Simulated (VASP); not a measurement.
# CuCl (F-43m) in VASP: settings compared, part 2 of 3

VASP 6.6.1. Earlier steps stand in the parts before.

## 4. G0W0 quasiparticle levels, PBE

POSCAR

```
CuCl
1.0
    0.0000000000      2.7100000000      2.7100000000
    2.7100000000      0.0000000000      2.7100000000
    2.7100000000      2.7100000000      0.0000000000
Cu Cl
1 1
Direct
    0.0000000000      0.0000000000      0.0000000000
    0.2500000000      0.2500000000      0.2500000000
```

INCAR.step1

```
SYSTEM = CuCl
PREC     = Accurate       ! precision mode
ENCUT    = 500            ! plane-wave cutoff, eV
EDIFF    = 1E-8           ! SCF threshold, eV
ISMEAR   = 0              ! smearing method
SIGMA    = 0.01           ! smearing width, eV
LREAL    = .FALSE.        ! projectors in reciprocal space
LASPH    = .TRUE.         ! aspherical terms in the spheres
NELM     = 80             ! most SCF steps
ALGO     = Normal         ! electronic algorithm
LWAVE    = .TRUE.         ! write WAVECAR
LCHARG   = .FALSE.        ! write CHGCAR
GGA      = PE             ! functional
```

INCAR.step2

```
SYSTEM = CuCl
PREC     = Accurate       ! precision mode
ENCUT    = 500            ! plane-wave cutoff, eV
EDIFF    = 1E-8           ! SCF threshold, eV
ISMEAR   = 0              ! smearing method
SIGMA    = 0.01           ! smearing width, eV
LREAL    = .FALSE.        ! projectors in reciprocal space
LASPH    = .TRUE.         ! aspherical terms in the spheres
NELM     = 1              ! most SCF steps
ALGO     = Exact          ! electronic algorithm
LWAVE    = .TRUE.         ! write WAVECAR
LCHARG   = .FALSE.        ! write CHGCAR
GGA      = PE             ! functional
NBANDS   = 397            ! bands
LOPTICS  = .TRUE.         ! frequency-dependent dielectric function
ISTART   = 1
```

INCAR.step3

```
SYSTEM = CuCl
PREC     = Accurate       ! precision mode
ENCUT    = 500            ! plane-wave cutoff, eV
EDIFF    = 1E-8           ! SCF threshold, eV
ISMEAR   = 0              ! smearing method
SIGMA    = 0.01           ! smearing width, eV
LREAL    = .FALSE.        ! projectors in reciprocal space
LASPH    = .TRUE.         ! aspherical terms in the spheres
ALGO     = EVGW0          ! electronic algorithm
LWAVE    = .FALSE.        ! write WAVECAR
LCHARG   = .FALSE.        ! write CHGCAR
GGA      = PE             ! functional
NELMGW   = 1            
NBANDS   = 397            ! bands
ENCUTGW  = 180.0          ! cutoff of the response function
NOMEGA   = 48             ! frequency points
PRECFOCK = Fast         
ISTART   = 1            
NBANDSGW = 17
```

KPOINTS

```
regular mesh
0
G
  2 2 2
  0 0 0
```

Potentials or basis: VASP PAW PBE potentials, release 64 (Cu_GW, Cl_GW).

Run with:

```
cat potpaw_PBE.64/Cu_GW/POTCAR potpaw_PBE.64/Cl_GW/POTCAR > POTCAR
cp INCAR.step1 INCAR
mpirun -np 1 vasp_std > vasp.out
cp INCAR.step2 INCAR
mpirun -np 1 vasp_std > vasp.out
cp INCAR.step3 INCAR
mpirun -np 1 vasp_std > vasp.out
```

OUTCAR:

```text
SYSTEM = CuCl
   PREC = Accurate
   ENCUT = 500
   EDIFF = 1E-8
   ISMEAR = 0
   LREAL = .FALSE.
   LASPH = .TRUE.
   GGA = PE
   NELMGW = 1
   ENCUTGW = 180.0
   PRECFOCK = Fast
   ISTART = 1

 ion  position               nearest neighbor table
   1  0.000  0.000  0.000-   2 2.35   2 2.35   2 2.35   2 2.35
   2  0.250  0.250  0.250-   1 2.35   1 2.35   1 2.35   1 2.35

  LATTYP: Found a face centered cubic cell.
 ALAT       =     5.4200000000

  Lattice vectors:

 A1 = (   0.0000000000,   2.7100000000,   2.7100000000)
 A2 = (   2.7100000000,   0.0000000000,   2.7100000000)
 A3 = (   2.7100000000,   2.7100000000,   0.0000000000)

Analysis of symmetry for initial positions (statically):
=====================================================================
 Subroutine PRICEL returns:
 Original cell was already a primitive cell.

 Routine SETGRP: Setting up the symmetry group for a
 face centered cubic supercell.

 Subroutine GETGRP returns: Found 24 space group operations
 (whereof 24 operations were pure point group operations)
[... 118 lines left out ...]
   LORBIT       =      0    0 simple, 1 ext, 2 COOP (PROOUT), +10 PAW based schemes
   GGA     = PE    functional components
   LHFCALC =     T    Hartree Fock is set to
   PRECFOCK=fast      Normal, Fast or Accurate (Low or Medium for compatibility)
   ENCUT4O =  -1.0   cutoff for four orbital integrals eV
   NKREDX  =     1    reduce k-point grid by
   NKREDY  =     1    reduce k-point grid by
   NKREDZ  =     1    reduce k-point grid by
   AEXX    =    1.0000 exact exchange contribution
   HFSCREEN=    0.0000 screening length (either q_TF or 0.3 A-1)
   HFSCREENC=   0.0000 screening length for correlation (either q_TF or 0.3 A-1)
   ENCUTFOCK=  -1.0 apply spherical cutoff to Coloumb kernel
   IVDW    =     0    specifies the selected vdW correction
   LEPSILON=     F    determine dielectric tensor
   LRPA    =     F    only Hartree local field effects (RPA)
   LRPAFORCE           =     F    calculate RPA forces
   ENCUTGW             = 180.0    cutoff for response function in eV
   ENCUTGWSOFT         = 144.0    soft cutoff for Coulomb kernel in GW response function in eV
   ENCUTLF             =  -1.0    cutoff for local field effects
   NELMGW              =     1    number of iterations in solving QP/BSE equation
   NELMHF              =     1    number of iterations in the inner HF iteration
   NKREDLFX            =     1    NKREDLFY  =   1   NKREDLFZ  =   1
 non-spin polarized calculation
 Gauss-broadening in eV      SIGMA  =   0.01
  energy-cutoff  :      500.00
  volume of cell :       39.81
 maximum number of plane-waves:      1008
 NGX is ok and might be reduce to    28
  NGX = 16; NGY = 16; NGZ = 16
   NGX = 13   NGY = 13   NGZ = 13
 maximum number of plane-waves:       229

 QP shifts <psi_nk| G(iteration)W_0 |psi_nk>: iteration 1
 for sc-GW calculations column KS-energies equals QP-energies in previous step
 and V_xc(KS)=  KS-energies - (<T + V_ion + V_H > + <T+V_H+V_ion>^1  + <V_x>^1)

 k-point   1 :       0.0000    0.0000    0.0000
  band No.  KS-energies  QP-energies   sigma(KS)   V_xc(KS)     V^pw_x(r,r')   Z            occupation Imag(sigma)

      1     -13.7555     -14.3743     -15.8824     -14.9016     -24.1383       0.6309       2.0000       1.2937
      2      -1.7574      -2.5761     -16.5581     -15.2945     -21.7283       0.6479       2.0000       0.3465
      3      -1.7574      -2.5761     -16.5581     -15.2945     -21.7283       0.6479       2.0000       0.3465
      4      -1.7574      -2.5761     -16.5581     -15.2945     -21.7283       0.6479       2.0000       0.3465
      5       1.4424       0.7635     -20.0842     -18.9287     -28.5375       0.5875       2.0000       0.0791
      6       1.4424       0.7635     -20.0842     -18.9287     -28.5375       0.5875       2.0000       0.0791
[... 38 lines left out ...]
      3      -1.8512      -2.7674     -15.6907     -14.3146     -19.5791       0.6658       2.0000       0.2386
      4      -1.8512      -2.7674     -15.6907     -14.3146     -19.5791       0.6658       2.0000       0.2386
      5       1.3341       0.6553     -18.8595     -17.7128     -26.9422       0.5920       2.0000       0.1308
      6       1.5639       0.9032     -19.4838     -18.3824     -27.2896       0.5998       2.0000       0.0691
[... 9 lines left out ...]
     16      16.6390      17.0473     -11.8171     -12.4222      -5.8104       0.6749       0.0000      -0.4815
     17      16.6390      17.0473     -11.8171     -12.4222      -5.8104       0.6749       0.0000      -0.4815
```

Wall time 87 s (1 thread of Intel Xeon 8259CL, shared host); peak memory 0.26 GiB.

What came out:

| Property | Result |
| --- | --- |
| Quasiparticle gap | 1.21 eV |
| Least direct quasiparticle gap | 1.21 eV |
| Band gap of the starting levels on the mesh | 0.62 eV |
| Least direct gap of the starting levels on the mesh | 0.62 eV |

Caveat: the k points lie up to 1.00 Å⁻¹ apart; screening cutoff and mesh are small and nothing is extrapolated, so the quasiparticle values aren't converged.

## 5. G0W0 quasiparticle levels, PBE

POSCAR is that of step 4.

INCAR.step1

```
ALGO = Normal ; EDIFF = 1E-8
ENCUT = 500 ; GGA = PE
ISMEAR = 0 ; LASPH = True
LCHARG = False ; LREAL = False
LWAVE = True ; NELM = 100
PREC = Accurate ; SIGMA = 0.01
```

INCAR.step2

```
ALGO = Exact ; EDIFF = 1E-8
ENCUT = 500 ; GGA = PE
ISMEAR = 0 ; ISTART = 1
LASPH = True ; LCHARG = False
LOPTICS = True ; LREAL = False
LWAVE = True ; NBANDS = 733
NELM = 1 ; PREC = Accurate
SIGMA = 0.01
```

INCAR.step3

```
ALGO = EVGW0 ; EDIFF = 1E-8
ENCUT = 500 ; ENCUTGW = 200
GGA = PE ; ISMEAR = 0
ISTART = 1 ; LASPH = True
LCHARG = False ; LREAL = False
LWAVE = False ; NBANDS = 733
NBANDSGW = 17 ; NELMGW = 1
NOMEGA = 48 ; PREC = Accurate
PRECFOCK = Fast ; SIGMA = 0.01
```

KPOINTS

```
k-points
0
Gamma
  6 6 6
```

Potentials or basis: VASP PAW PBE potentials, release 64 (Cu_GW, Cl_GW).

Run with:

```
cat potpaw_PBE.64/Cu_GW/POTCAR potpaw_PBE.64/Cl_GW/POTCAR > POTCAR
cp INCAR.step1 INCAR
mpirun -np 1 vasp_std > vasp.out
cp INCAR.step2 INCAR
mpirun -np 1 vasp_std > vasp.out
cp INCAR.step3 INCAR
mpirun -np 1 vasp_std > vasp.out
```

OUTCAR:

```text
EDIFF = 1E-8
   ENCUT = 500
   ENCUTGW = 200
   GGA = PE
   ISMEAR = 0
   ISTART = 1
   LASPH = True
   LREAL = False
   NELMGW = 1
   PREC = Accurate
   PRECFOCK = Fast

 ion  position               nearest neighbor table
   1  0.000  0.000  0.000-   2 2.35   2 2.35   2 2.35   2 2.35
   2  0.250  0.250  0.250-   1 2.35   1 2.35   1 2.35   1 2.35

  LATTYP: Found a face centered cubic cell.
 ALAT       =     5.4200000000

  Lattice vectors:

 A1 = (   0.0000000000,   2.7100000000,   2.7100000000)
 A2 = (   2.7100000000,   0.0000000000,   2.7100000000)
 A3 = (   2.7100000000,   2.7100000000,   0.0000000000)

Analysis of symmetry for initial positions (statically):
=====================================================================
 Subroutine PRICEL returns:
 Original cell was already a primitive cell.

 Routine SETGRP: Setting up the symmetry group for a
 face centered cubic supercell.

 Subroutine GETGRP returns: Found 24 space group operations
 (whereof 24 operations were pure point group operations)
 out of a pool of 48 trial point group operations.

The static configuration has the point symmetry T_d .

Analysis of symmetry for dynamics (positions and initial velocities):
=====================================================================
 Subroutine PRICEL returns:
 Original cell was already a primitive cell.

 Routine SETGRP: Setting up the symmetry group for a
 face centered cubic supercell.

 Subroutine GETGRP returns: Found 24 space group operations
 (whereof 24 operations were pure point group operations)
 out of a pool of 48 trial point group operations.

The dynamic configuration has the point symmetry T_d .
[... 82 lines left out ...]
   ISTART =      1    job   : 0-new  1-cont  2-samecut
   ICHARG =      0    charge: 1-file 2-atom 10-const
   ISPIN  =      1    spin polarized calculation?
   LNONCOLLINEAR =      F non collinear calculations
   LSORBIT =      F    spin-orbit coupling
   LASPH  =      T    aspherical Exc in radial PAW
   ENCUT  =  500.0 eV  36.75 Ry    6.06 a.u.   6.99  6.99  6.99*2*pi/ulx,y,z
   NELM   =     60;   NELMIN=  2; NELMDL=  0     # of ELM steps
   EDIFF  = 0.1E-07   stopping-criterion for ELM
   LREAL  =      F    real-space projection
   EDIFFG = 0.1E-06   stopping-criterion for IOM
   NSW    =      0    number of steps for IOM
   IBRION =     -1    ionic relax: 0-MD 1-quasi-New 2-CG
   NFREE  =      0    steps in history (QN), initial steepest desc. (CG)
   ISIF   =      0    stress and relaxation
   ISYM   =      3    0-nonsym 1-usesym 2-fastsym
   POTIM  = 0.5000    time-step for ionic-motion
   TEBEG  =    0.0;   TEEND  =   0.0 temperature during run
   PSTRESS=    0.0 pullay stress
   NELECT =      18.0000    total number of electrons
   NUPDOWN=      -1.0000    fix difference up-down
   EMIN   =  10.00;   EMAX   =-10.00  energy-range for DOS
   EFERMI =   0.00;   METHOD = LEGACY
   ISMEAR =     0;   SIGMA  =   0.01  broadening in eV -4-tet -1-fermi 0-gaus
   EFERMI_NEDOS =   21; number of points for ismear=-14 and -15
   IALGO  =     38    algorithm
   IMIX   =      4    mixing-type and parameters
     AMIX     =   0.40;   BMIX     =  1.00
     AMIX_MAG =   1.60;   BMIX_MAG =  1.00
  volume/ion in A,a.u.               =      19.90       134.31
  Fermi-wavevector in a.u.,A,eV,Ry     =   1.256569  2.374571 21.483135  1.578966
  Thomas-Fermi vector in A             =   2.390271
   LORBIT       =      0    0 simple, 1 ext, 2 COOP (PROOUT), +10 PAW based schemes
   GGA     = PE    functional components
   LHFCALC =     T    Hartree Fock is set to
   PRECFOCK=fast      Normal, Fast or Accurate (Low or Medium for compatibility)
   ENCUT4O =  -1.0   cutoff for four orbital integrals eV
   NKREDX  =     1    reduce k-point grid by
   NKREDY  =     1    reduce k-point grid by
   NKREDZ  =     1    reduce k-point grid by
   AEXX    =    1.0000 exact exchange contribution
   HFSCREEN=    0.0000 screening length (either q_TF or 0.3 A-1)
   HFSCREENC=   0.0000 screening length for correlation (either q_TF or 0.3 A-1)
   ENCUTFOCK=  -1.0 apply spherical cutoff to Coloumb kernel
   IVDW    =     0    specifies the selected vdW correction
   LEPSILON=     F    determine dielectric tensor
   LRPA    =     F    only Hartree local field effects (RPA)
   LRPAFORCE           =     F    calculate RPA forces
   ENCUTGW             = 200.0    cutoff for response function in eV
   ENCUTGWSOFT         = 160.0    soft cutoff for Coulomb kernel in GW response function in eV
   ENCUTLF             =  -1.0    cutoff for local field effects
   NELMGW              =     1    number of iterations in solving QP/BSE equation
   NELMHF              =     1    number of iterations in the inner HF iteration
   NKREDLFX            =     1    NKREDLFY  =   1   NKREDLFZ  =   1
 non-spin polarized calculation
 Gauss-broadening in eV      SIGMA  =   0.01
  energy-cutoff  :      500.00
  volume of cell :       39.81
 maximum number of plane-waves:      1020
  NGX = 16; NGY = 16; NGZ = 16
   NGX = 13   NGY = 13   NGZ = 13
 maximum number of plane-waves:       268

 QP shifts <psi_nk| G(iteration)W_0 |psi_nk>: iteration 1
 for sc-GW calculations column KS-energies equals QP-energies in previous step
 and V_xc(KS)=  KS-energies - (<T + V_ion + V_H > + <T+V_H+V_ion>^1  + <V_x>^1)

 k-point   1 :       0.0000    0.0000    0.0000
  band No.  KS-energies  QP-energies   sigma(KS)   V_xc(KS)     V^pw_x(r,r')   Z            occupation Imag(sigma)

      1     -14.0089     -14.8899     -16.3069     -14.9193     -24.1807       0.6349       2.0000       1.2843
      2      -1.9117      -3.1076     -16.9406     -15.2047     -21.1537       0.6889       2.0000       0.2778
      3      -1.9117      -3.1076     -16.9406     -15.2047     -21.1537       0.6889       2.0000       0.2778
      4      -1.9117      -3.1076     -16.9406     -15.2047     -21.1537       0.6889       2.0000       0.2778
      5       1.5358       0.4224     -20.6508     -18.9175     -28.4837       0.6424       2.0000       0.1654
      6       1.5358       0.4224     -20.6508     -18.9175     -28.4837       0.6424       2.0000       0.1654
[... 311 lines left out ...]
      3      -2.4698      -3.7822     -15.6557     -13.8121     -18.8785       0.7119       2.0000       0.2325
      4      -2.1023      -3.4115     -15.8976     -14.0695     -18.9076       0.7162       2.0000       0.1997
      5       1.3651       0.2525     -19.2241     -17.5079     -26.5060       0.6483       2.0000       0.1918
      6       1.4760       0.3885     -20.4170     -18.7235     -28.1522       0.6422       2.0000       0.1787
[... 9 lines left out ...]
     16      16.5747      17.0750     -10.3825     -11.0255      -4.7776       0.7781       0.0000      -0.4864
     17      16.7122      17.4408     -10.9387     -11.8736      -4.9964       0.7793       0.0000      -0.4852
```

It took 59 min on 1 thread of Intel Xeon Platinum 8559C (Emerald Rapids), shared host; peak memory 3.4 GiB.

Results:

- Quasiparticle gap: 1.79 eV
- Least direct quasiparticle gap: 1.79 eV
- Band gap of the starting levels on the mesh: 0.53 eV
- Least direct gap of the starting levels on the mesh: 0.53 eV

Caveat: screening cutoff and mesh are small and nothing is extrapolated, so the quasiparticle values aren't converged.

(Continued in part 3 of 3.)

A closer look at the VASP input:

There is a warning in the output of the VASP runs behind these results:

```
Automatic setting of frequency mesh for GW failed. Frequency mesh
properly not suitable for determining QP energies. Consider
increasing number of kpoints.
```

The frequency grid is too coarse. The warning speaks of k-points, but it appears when OMEGAMAX/NOMEGA is more than about half the Kohn–Sham gap, and a denser frequency grid ends it on the same k mesh.

Each run in the table below was done again with the change shown and all else as before, and then once more to test whether that is enough. The warning no longer appears.

| run | change | quantity | first run | second run | third run |
| --- | --- | --- | --- | --- | --- |
| step 5: CuCl, PBE, 6×6×6 mesh | NOMEGA 48 → 128, OMEGAMAX default → 30, then NOMEGA 224 | quasiparticle gap (eV) | 1.79 | 1.73 | 1.65 |
| step 4: CuCl, PBE, 2×2×2 mesh | NOMEGA 48 → 112, OMEGAMAX default → 30, then NOMEGA 208 | quasiparticle gap (eV) | 1.21 | 1.16 | 1.08 |

The first change moves the values by up to 0.06 eV, and the next by up to 0.08 eV, which is a guide to the uncertainty that this setting still leaves. The k mesh, the bands and the response cutoff are unchanged, so this says nothing about their convergence.

All runs used VASP 6.6.1, the later ones in a build with local bug fixes that don't change this comparison. The second runs took 66 s to 59 min each on one core of an Intel Xeon, on a shared host.
